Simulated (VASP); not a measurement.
The system is P.

```
P
1.0
     6.06494    0.00000    0.00000
     0.00000    6.06494    0.00000
     0.00000    0.00000    6.06494
P
8
Direct
  0.50000 0.50000 0.50000
  0.00000 0.00000 0.00000
  0.25000 0.00000 0.50000
  0.50000 0.25000 0.00000
  0.50000 0.75000 0.00000
  0.75000 0.00000 0.50000
  0.00000 0.50000 0.75000
  0.00000 0.50000 0.25000
```

| Quantity | Value |
| --- | --- |
| Program | VASP 6.6.1 |
| Task | relaxation of cell and atoms |
| Functional | r2SCAN |
| Potentials or basis | VASP PAW PBE potentials, release 64 (P) |
| Cutoff | 600 eV |
| k mesh | 4 × 4 × 4 |
| Occupations | gaussian, width 0.1 eV |
| Spin | no spin polarisation |

At the start: pressure -16.4 GPa; volume 27.89 Å³/atom.

Problem. How do energy, volume and symmetry change on relaxing?

Solution. Over 4 steps the energy falls by 1117.8 meV/atom and the volume is 14.57 Å³/atom (-47.8 %); space group Pm-3n (No. 223, to 0.1 Å) before and after.

The path:
```csv
step,energy change (eV),largest force (eV/Å),pressure (GPa),volume (Å³)
1,0.0000,0.0000,-16.36,223.09
2,-7.8767,0.0000,-11.54,143.19
3,-8.8766,0.0000,-3.27,122.69
4,-8.9421,0.0000,0.09,116.54
```

Final structure:
```xyz
8
Lattice="4.8846 0.0000 0.0000 0.0000 4.8846 0.0000 0.0000 0.0000 4.8846" Properties=species:S:1:pos:R:3 pbc="T T T"
P     2.4423    2.4423    2.4423
P     0.0000    0.0000    0.0000
P     1.2211    4.8846    2.4423
P     2.4423    1.2211    4.8846
P     2.4423    3.6634    0.0000
P     3.6634    0.0000    2.4423
P     0.0000    2.4423    3.6634
P     0.0000    2.4423    1.2211
```

Caveat: the volume moved by over 15 % at a fixed basis, so the end points are rough; the highest band isn't always empty, so the run may have too few bands; the PAW data sets were made with another functional, which shifts forces and pressure a little.

The r2SCAN cell relaxation behind this (8 atoms in its input) needed 5.4 min of wall time on one MPI rank of Intel Xeon 6975P-C (Granite Rapids). Launch command: `mpirun -np 1 vasp_std > vasp.out`. The host was shared with other jobs, which can slow a run.

Refining the calculation:

There is a warning in the output of the VASP run above:

```
Your highest band is occupied at some k-points! Unless you are
performing a calculation for an insulator or semiconductor, without
unoccupied bands, you have included TOO FEW BANDS!! Please increase
the parameter NBANDS in file INCAR to ensure that the highest band
is unoccupied at all k-points. It is always recommended to include
a few unoccupied bands to accelerate the convergence of
molecular-dynamics runs (even for insulators or semiconductors),
since the presence of unoccupied bands improves wavefunction
prediction and helps to suppress 'band-crossings'.
```

With 25 bands the highest one wasn't always empty. A run without an empty band can't tell whether further states should be occupied, and if they should, its results are off.

The run was repeated with this line in the INCAR, all else as before:

```
NBANDS = 35
```

The warning no longer appears.

|  | first run | second run |
| --- | --- | --- |
| relaxed volume per atom (Å³) | 14.57 | 14.55 |
| relaxed length of the first cell vector (Å) | 4.885 | 4.883 |

Here the values hardly move, which could only be known by checking.

Both runs used VASP 6.6.1, the later one in a build with local bug fixes. The second took 8.1 min on one core of an Intel Xeon 6975P-C, on a shared host.
